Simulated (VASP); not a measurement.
# In2GaAs3 (P4mm) in VASP: relaxation of cell and atoms with PBE

Aim: the relaxation of cell and atoms of In2GaAs3 with PBE.

All numbers are computed with VASP 6.6.1; they aren't measurements. Logs are shortened: lines on timing, memory, paths and dates and some standing lists are left out, and cuts for length are marked.

### Step 1. The structure

The structure is tetragonal, space group P4mm (No. 99). The conventional cell has a = 3.702 Å, b = 3.702 Å, c = 10.685 Å, α = 90.00°, β = 90.00°, γ = 90.00°. In (site symmetry 4mm) has 4 Ga at 3.19 Å and 6 As at 3.22 to 3.50 Å as nearest neighbours. In (site symmetry 4mm) has 9 As at 3.21 to 3.46 Å and 1 Ga at 3.53 Å as nearest neighbours. Around Ga (site symmetry 4mm) lie 4 As at 3.10 Å and 5 In at 3.19 to 3.53 Å. Around As (site symmetry 4mm) lie 4 As at 3.07 Å and 5 In at 3.21 to 3.48 Å. As (site symmetry 4mm) is surrounded by 4 Ga at 3.10 Å and 5 In at 3.21 to 3.50 Å. As (site symmetry 4mm) is surrounded by 4 As at 3.07 Å and 5 In at 3.22 to 3.46 Å.

The cell was built by a generator and needn't be a form met in nature.

### Step 2. Relaxation of cell and atoms, PBE

File INCAR:

```
PREC     = Normal         # precision mode
ENCUT    = 520            # plane-wave cutoff, eV
EDIFF    = 1E-4           # SCF threshold, eV
ISMEAR   = 0              # smearing method
SIGMA    = 0.15           # smearing width, eV
LREAL    = F              # projectors in reciprocal space
LASPH    = T              # aspherical terms in the spheres
NELM     = 60             # most SCF steps
ALGO     = Fast           # electronic algorithm
ISIF     = 3              # what is computed and relaxed
LWAVE    = F              # write WAVECAR
LCHARG   = F              # write CHGCAR
GGA      = PE             # functional
IBRION   = 2              # ionic algorithm
NSW      = 24             # ionic steps
EDIFFG   = -0.08          # ionic threshold
```

File KPOINTS:

```
Automatic mesh
0
Gamma
  4 4 2
```

File POSCAR:

```
In2GaAs3
1.0
    3.7018414100      0.0000000000      0.0000000000
    0.0000000000      3.7018414100      0.0000000000
    0.0000000000      0.0000000000     10.6846885400
In Ga As
2 1 3
Direct
    0.0000000000      0.0000000000      0.9999432600
    0.5000000000      0.5000000000      0.5015775000
    0.5000000000      0.5000000000      0.1713354600
    0.0000000000      0.0000000000      0.6746923900
    0.0000000000      0.0000000000      0.3274696500
    0.5000000000      0.5000000000      0.8249817500
```

Potentials or basis: VASP PAW PBE potentials, release 64 (In_d, Ga_d, As).

Launch:

```bash
$ cat potpaw_PBE.64/In_d/POTCAR potpaw_PBE.64/Ga_d/POTCAR potpaw_PBE.64/As/POTCAR > POTCAR
$ mpirun -np 1 vasp_std > vasp.out
```

OUTCAR:

```text
PREC = Normal
   ENCUT = 520
   EDIFF = 1E-4
   ISMEAR = 0
   LREAL = F
   LASPH = T
   NELM = 60
   ISIF = 3
   GGA = PE
   IBRION = 2
   NSW = 24
   EDIFFG = -0.08

 ion  position               nearest neighbor table
   1  0.000  0.000  1.000-   3 3.19   3 3.19   3 3.19   3 3.19   6 3.22   6 3.22   6 3.22   6 3.22

   2  0.500  0.500  0.502-   4 3.21   4 3.21   4 3.21   4 3.21   5 3.21   5 3.21   5 3.21   5 3.21
                             6 3.46
   3  0.500  0.500  0.171-   1 3.19   1 3.19   1 3.19   1 3.19
   4  0.000  0.000  0.675-   2 3.21   2 3.21   2 3.21   2 3.21
   5  0.000  0.000  0.327-   2 3.21   2 3.21   2 3.21   2 3.21
   6  0.500  0.500  0.825-   1 3.22   1 3.22   1 3.22   1 3.22   2 3.46

  LATTYP: Found a simple tetragonal cell.
 ALAT       =     3.7018414100
 C/A-ratio  =     2.8863172018

  Lattice vectors:

 A1 = (   3.7018414100,   0.0000000000,   0.0000000000)
 A2 = (   0.0000000000,   3.7018414100,   0.0000000000)
 A3 = (   0.0000000000,   0.0000000000,  10.6846885400)

Analysis of symmetry for initial positions (statically):
=====================================================================
 Subroutine PRICEL returns:
 Original cell was already a primitive cell.

 Routine SETGRP: Setting up the symmetry group for a
 simple tetragonal supercell.

 Subroutine GETGRP returns: Found  8 space group operations
 (whereof  8 operations were pure point group operations)
 out of a pool of 16 trial point group operations.

The static configuration has the point symmetry C_4v.

Analysis of symmetry for dynamics (positions and initial velocities):
=====================================================================
 Subroutine PRICEL returns:
 Original cell was already a primitive cell.

 Routine SETGRP: Setting up the symmetry group for a
 simple tetragonal supercell.

 Subroutine GETGRP returns: Found  8 space group operations
 (whereof  8 operations were pure point group operations)
 out of a pool of 16 trial point group operations.

The dynamic configuration has the point symmetry C_4v.

 Subroutine INISYM returns: Found  8 space group operations
 (whereof  8 operations are pure point group operations),
 and found     1 'primitive' translations

----------------------------------------------------------------------------------------

                                     Primitive cell

  volume of cell :     146.4190

  direct lattice vectors                    reciprocal lattice vectors
     3.701841410  0.000000000  0.000000000     0.270135830  0.000000000  0.000000000
     0.000000000  3.701841410  0.000000000     0.000000000  0.270135830  0.000000000
     0.000000000  0.000000000 10.684688540     0.000000000  0.000000000  0.093591872

  length of vectors
     3.701841410  3.701841410 10.684688540     0.270135830  0.270135830  0.093591872

  position of ions in fractional coordinates (direct lattice)
     0.000000000  0.000000000  0.999943260
     0.500000000  0.500000000  0.501577500
     0.500000000  0.500000000  0.171335460
     0.000000000  0.000000000  0.674692390
     0.000000000  0.000000000  0.327469650
     0.500000000  0.500000000  0.824981750

  ion indices of the primitive-cell ions
   primitive index   ion index
                 1           1
                 2           2
                 3           3
                 4           4
                 5           5
                 6           6

----------------------------------------------------------------------------------------

 KPOINTS: Automatic mesh

Automatic generation of k-mesh.
 Grid dimensions read from file:
 generate k-points for:    4    4    2

 Generating k-lattice:

  Cartesian coordinates                     Fractional coordinates (reciprocal lattice)
     0.067533957  0.000000000  0.000000000     0.250000000  0.000000000  0.000000000
     0.000000000  0.067533957  0.000000000     0.000000000  0.250000000  0.000000000
     0.000000000  0.000000000  0.046795936     0.000000000  0.000000000  0.500000000

  Length of vectors
     0.067533957  0.067533957  0.046795936

  Shift w.r.t. Gamma in fractional coordinates (k-lattice)
     0.000000000  0.000000000  0.000000000

 Subroutine IBZKPT returns following result:
 ===========================================

 Found     12 irreducible k-points:

 Following reciprocal coordinates:
            Coordinates               Weight
  0.000000  0.000000  0.000000      1.000000
  0.250000  0.000000  0.000000      4.000000
  0.500000  0.000000  0.000000      2.000000
  0.250000  0.250000  0.000000      4.000000
  0.500000  0.250000  0.000000      4.000000
  0.500000  0.500000  0.000000      1.000000
  0.000000  0.000000  0.500000      1.000000
  0.250000  0.000000  0.500000      4.000000
  0.500000  0.000000  0.500000      2.000000
  0.250000  0.250000  0.500000      4.000000
  0.500000  0.250000  0.500000      4.000000
  0.500000  0.500000  0.500000      1.000000
   k-points           NKPTS =     12   k-points in BZ     NKDIM =     12   number of bands    NBANDS=     32
   number of dos      NEDOS =    301   number of ions     NIONS =      6
   total plane-waves  NPLWV =  34560
   dimension x,y,z NGX =    24 NGY =   24 NGZ =   60
   dimension x,y,z NGXF=    48 NGYF=   48 NGZF=  120
   ions per type =               2   1   3
   NGX,Y,Z   is equivalent  to a cutoff of  10.78, 10.78,  9.34 a.u.
   NGXF,Y,Z  is equivalent  to a cutoff of  21.56, 21.56, 18.67 a.u.
 SYSTEM =  unknown system
   PREC   = normal    normal or accurate (medium, high low for compatibility)
   ISTART =      0    job   : 0-new  1-cont  2-samecut
   ICHARG =      2    charge: 1-file 2-atom 10-const
   ISPIN  =      1    spin polarized calculation?
   LNONCOLLINEAR =      F non collinear calculations
   LSORBIT =      F    spin-orbit coupling
   LASPH  =      T    aspherical Exc in radial PAW
   ENCUT  =  520.0 eV  38.22 Ry    6.18 a.u.   6.88  6.88 19.87*2*pi/ulx,y,z
   NELM   =     60;   NELMIN=  2; NELMDL= -5     # of ELM steps
   EDIFF  = 0.1E-03   stopping-criterion for ELM
   LREAL  =      F    real-space projection
   EDIFFG = -.8E-01   stopping-criterion for IOM
   NSW    =     24    number of steps for IOM
   IBRION =      2    ionic relax: 0-MD 1-quasi-New 2-CG
   NFREE  =      1    steps in history (QN), initial steepest desc. (CG)
   ISIF   =      3    stress and relaxation
   ISYM   =      2    0-nonsym 1-usesym 2-fastsym
   POTIM  = 0.5000    time-step for ionic-motion
   TEBEG  =    0.0;   TEEND  =   0.0 temperature during run
   PSTRESS=    0.0 pullay stress
   NELECT =      54.0000    total number of electrons
   NUPDOWN=      -1.0000    fix difference up-down
   EMIN   =  10.00;   EMAX   =-10.00  energy-range for DOS
   EFERMI =   0.00;   METHOD = LEGACY
   ISMEAR =     0;   SIGMA  =   0.15  broadening in eV -4-tet -1-fermi 0-gaus
   EFERMI_NEDOS =   21; number of points for ismear=-14 and -15
   IALGO  =     68    algorithm
   IMIX   =      4    mixing-type and parameters
     AMIX     =   0.40;   BMIX     =  1.00
     AMIX_MAG =   1.60;   BMIX_MAG =  1.00
  volume/ion in A,a.u.               =      24.40       164.68
  Fermi-wavevector in a.u.,A,eV,Ry     =   1.174015  2.218566 18.753058  1.378311
  Thomas-Fermi vector in A             =   2.310419
   LORBIT       =      0    0 simple, 1 ext, 2 COOP (PROOUT), +10 PAW based schemes
   GGA     = PE    functional components
   LHFCALC =     F    Hartree Fock is set to
   AEXX    =    0.0000 exact exchange contribution
   IVDW    =     0    specifies the selected vdW correction
   LEPSILON=     F    determine dielectric tensor
   LRPA    =     F    only Hartree local field effects (RPA)
 conjugate gradient relaxation of ions
 non-spin polarized calculation
 RMM-DIIS sequential band-by-band and
 Gauss-broadening in eV      SIGMA  =   0.15
  energy-cutoff  :      520.00
  volume of cell :      146.42
 maximum number of plane-waves:      3972
   NGX = 13   NGY = 13   NGZ = 39

--------------------------------------- Ionic step        1  -------------------------------------------

 number of electron      54.0000059 magnetization

 Free energy of the ion-electron system (eV)
  ---------------------------------------------------
  ext. energy  EPLUGINS =         0.00000000
  ---------------------------------------------------
  free energy    TOTEN  =       -20.62191980 eV

  energy without entropy =      -20.58966473  energy(sigma->0) =      -20.60579226

 E-fermi :   5.2479     XC(G=0):  -9.9973

 val. band max:        5.1840422875   @ k =   0.0000   0.0000   0.0000
 cond. band min:       5.2607567528   @ k =   0.5000   0.0000   0.5000
 fundamental gap:      0.0767144654
 Fermi energy:         5.2478772287

 k-point     1 :       0.0000    0.0000    0.0000
  band No.  band energies     occupation
      1      -9.4028      2.00000
      2      -9.3944      2.00000
      3      -9.3771      2.00000
      4      -9.3771      2.00000
      5      -9.3619      2.00000
      6      -9.1992      2.00000
[... 522 lines left out ...]
  FREE ENERGIE OF THE ION-ELECTRON SYSTEM (eV)
  ---------------------------------------------------
  free  energy   TOTEN  =       -20.9665585566 eV

  energy  without entropy=      -20.9303911360  energy(sigma->0) =      -20.94847485

[... ionic steps 4 to 19 ...]

--------------------------------------- Ionic step       20  -------------------------------------------

 number of electron      53.9999993 magnetization

------------------------ aborting loop because EDIFF is reached ----------------------------------------

  FORCE on cell =-STRESS in cart. coord.  units (eV):
  Direction    XX          YY          ZZ          XY          YZ          ZX
  --------------------------------------------------------------------------------------
  -------------------------------------------------------------------------------------
  Total       -0.0846981     -0.0846981     -0.3594149      0.0000000      0.0000000      0.0000000
  in kB       -0.9715635     -0.9715635     -4.1228148      0.0000000      0.0000000      0.0000000
  external PRESSURE =      -2.0219806 kB  Pullay stress =       0.0000000 kB
[... 65 lines left out ...]
  energy  without entropy=      -21.4986283552  energy(sigma->0) =      -21.49946147

--------------------------------------- Ionic step       22  -------------------------------------------

 number of electron      53.9999995 magnetization

 Free energy of the ion-electron system (eV)
  ---------------------------------------------------
  ext. energy  EPLUGINS =         0.00000000
  ---------------------------------------------------
  free energy    TOTEN  =       -21.50041006 eV

  energy without entropy =      -21.49878067  energy(sigma->0) =      -21.49959536

 E-fermi :   5.9799     XC(G=0): -10.1451

 val. band max:        5.8073954743   @ k =   0.5000   0.5000   0.5000
 cond. band min:       6.2158138213   @ k =   0.5000   0.2500   0.5000
 fundamental gap:      0.4084183470
 Fermi energy:         5.9798991705

 k-point     1 :       0.0000    0.0000    0.0000
  band No.  band energies     occupation
      1      -9.0043      2.00000
      2      -8.9466      2.00000
      3      -8.9137      2.00000
      4      -8.9137      2.00000
      5      -8.8986      2.00000
      6      -8.8981      2.00000
[... 442 lines left out ...]
  FREE ENERGIE OF THE ION-ELECTRON SYSTEM (eV)
  ---------------------------------------------------
  free  energy   TOTEN  =       -21.5004100583 eV

  energy  without entropy=      -21.4987806675  energy(sigma->0) =      -21.49959536

 reached required accuracy - stopping structural energy minimisation
```

Wall time 3.2 min (1 thread of Intel Xeon 6975P-C (Granite Rapids), shared host); peak memory 0.22 GiB.

What came out:

| Property | Result |
| --- | --- |
| Free energy | -21.5004 eV |
| Relaxed volume | 23.28 Å³/atom |
| Relaxed cell | a = 3.344 Å, b = 3.344 Å, c = 12.491 Å, α = 90.00°, β = 90.00°, γ = 90.00° |
| Space group after relaxing (to 0.05 Å) | P4mm (No. 99) |
| Energy gained by relaxing | 146.4 meV/atom |
| Ionic steps | 22 |
| Pressure after relaxing | 0.1 GPa |
| Largest force after relaxing | 0.080 eV/Å |

Forces in eV/Å, atoms in the order of the input:
```
In   0.000  0.000 -0.012
In   0.000  0.000  0.019
Ga   0.000  0.000 -0.019
As   0.000  0.000  0.032
As   0.000  0.000  0.059
As   0.000  0.000 -0.080
```

Stress tensor (GPa, compression positive):
```
0.17 0.00 0.00
0.00 0.17 0.00
0.00 0.00 0.07
```

Step by step:
```tsv
step	energy change (eV)	largest force (eV/Å)	pressure (GPa)	volume (Å³)
1	0.0000	0.7458	-4.72	146.42
2	-0.3365	0.6072	0.00	131.69
3	-0.3446	0.5655	0.96	129.61
4	-0.4679	0.6296	1.14	129.32
5	-0.6846	0.2612	2.68	127.89
6	-0.7685	0.4579	-0.20	135.81
7	-0.7726	0.6064	-1.31	139.56
8	-0.8306	0.3316	-1.04	142.78
9	-0.8337	0.3475	-1.94	143.62
10	-0.8515	0.4518	1.23	137.47
11	-0.8624	0.3063	0.21	139.85
12	-0.8622	0.3329	-0.09	140.06
13	-0.8624	0.2430	0.10	139.94
14	-0.8714	0.1659	-0.14	139.75
15	-0.8736	0.1348	-0.04	139.67
16	-0.8753	0.1166	-0.11	139.51
17	-0.8752	0.1938	-0.06	139.56
18	-0.8753	0.1069	-0.11	139.53
19	-0.8753	0.1756	0.05	139.54
20	-0.8786	0.0830	-0.20	139.67
21	-0.8784	0.1012	-0.24	139.66
22	-0.8785	0.0796	0.14	139.67
```

Final structure:
```
In Ga As
1.0
     3.34393    0.00000    0.00000
     0.00000    3.34393    0.00000
     0.00000    0.00000   12.49083
In Ga As
2 1 3
Direct
  0.00000 0.00000 0.99261
  0.50000 0.50000 0.49794
  0.50000 0.50000 0.18203
  0.00000 0.00000 0.70438
  0.00000 0.00000 0.31873
  0.50000 0.50000 0.80431
```

Caveat: the k mesh is coarse (spacing up to 0.42 Å⁻¹), so the values aren't converged; the bands computed are all filled at some k points, so no gap is given; the relaxation stopped at a loose force limit of 0.08 eV/Å, so its end isn't a converged minimum.

Checking the settings:

The output of the VASP run above holds a warning:

```
Your highest band is occupied at some k-points! Unless you are
performing a calculation for an insulator or semiconductor, without
unoccupied bands, you have included TOO FEW BANDS!! Please increase
the parameter NBANDS in file INCAR to ensure that the highest band
is unoccupied at all k-points. It is always recommended to include
a few unoccupied bands to accelerate the convergence of
molecular-dynamics runs (even for insulators or semiconductors),
since the presence of unoccupied bands improves wavefunction
prediction and helps to suppress 'band-crossings'.
```

With 32 bands the highest one wasn't always empty. A run without an empty band can't tell whether further states should be occupied, and if they should, its results are off.

The run was repeated with this line in the INCAR, and nothing else changed:

```
NBANDS = 45
```

The warning no longer appears.

|  | first run | second run |
| --- | --- | --- |
| energy per atom, σ → 0 (eV) | -3.5833 | -3.5825 |
| relaxed volume per atom (Å³) | 23.28 | 23.22 |
| relaxed length of the first cell vector (Å) | 3.344 | 3.344 |
| relaxed length of the third cell vector (Å) | 12.491 | 12.462 |

Here the values hardly move, which could only be known by checking.

Both runs used VASP 6.6.1, the later one in a build with local bug fixes. The second took 5.8 min on one core of an Intel Xeon 6975P-C, on a shared host.
